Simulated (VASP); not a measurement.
The system is Mg2ZnO3.

```xyz
6
Lattice="3.0330 0.0000 0.0000 -1.5165 2.6267 0.0000 0.0000 0.0000 7.4033" Properties=species:S:1:pos:R:3 pbc="T T T"
Mg    0.0000    1.7511    4.9291
Mg    1.5165    0.8755    2.4742
Zn    0.0000    0.0000    0.0000
O     0.0000    1.7511    1.2780
O     1.5165    0.8755    6.1254
O     0.0000    0.0000    3.7017
```

Base run:

| Item | Value |
| --- | --- |
| Program | VASP 6.6.1 |
| Functional | LDA |
| Potentials or basis | VASP PAW LDA potentials, release 64 (Mg_sv, Zn, O) |
| Cutoff | 600 eV |
| k mesh | 12 × 12 × 4 |
| Occupations | gaussian, width 0.01 eV |
| Spin | no spin polarisation |
| Hubbard terms | Zn d U = 4.0 eV |

Its results: band gap on the k mesh 3.06 eV (least direct gap 3.19 eV); pressure -14.0 GPa; largest force 0.523 eV/Å.

Problem. The run is repeated on the same cell with these changes: hubbard terms from Zn d U = 4.0 eV to Zn d U = 8.0 eV. What comes out?

Solution. Band gap on the k mesh 3.23 eV (least direct gap 3.36 eV); pressure -17.1 GPa; largest force 0.909 eV/Å.

Caveats: the cutoff is under 1.25 times the usual one of these potentials, so pressure, stress and relaxed cells hold a basis-set (Pulay) error; the cell stands under tension.

A k mesh can miss the band edges.

A closer look at the VASP input:

A setting needs another look in the VASP runs behind these results. With these potentials the plane-wave cutoff is too low for an accurate stress. An incomplete basis shows most in the stress, where it acts as a false pressure (Pulay stress), and so also in a relaxed cell. The usual choice for stresses is about 1.3 times the largest ENMAX.

The runs in the next table were repeated with the change shown and all else as before.

| run | change | quantity | first run | second run |
| --- | --- | --- | --- | --- |
| Mg2ZnO3, LDA+U, 12×12×4 mesh, Mg_sv, LDAUU 0 4 0, LELF .TRUE., LVHAR .TRUE. | ENCUT 600 → 650 | pressure (GPa) | -13.99 | -14.23 |
| Mg2ZnO3, LDA+U, 12×12×4 mesh, Mg_sv, LDAUU 0 8 0 | ENCUT 600 → 650 | pressure (GPa) | -17.12 | -17.35 |

As far as this setting goes, the second runs' values are the better ones. The other settings and the input cells are as before, and weren't tested. What the text above works out from the first values needs another look.

All runs used VASP 6.6.1, the later ones in a build with local bug fixes that don't change this comparison. The second runs took 83 s to 100 s each on one core of an Intel Xeon, on a shared host.

The runs were started with:

```sh
cat potpaw_LDA.64/Mg_sv/POTCAR potpaw_LDA.64/Zn/POTCAR potpaw_LDA.64/O/POTCAR > POTCAR
mpirun -np 1 vasp_std > vasp.out
```
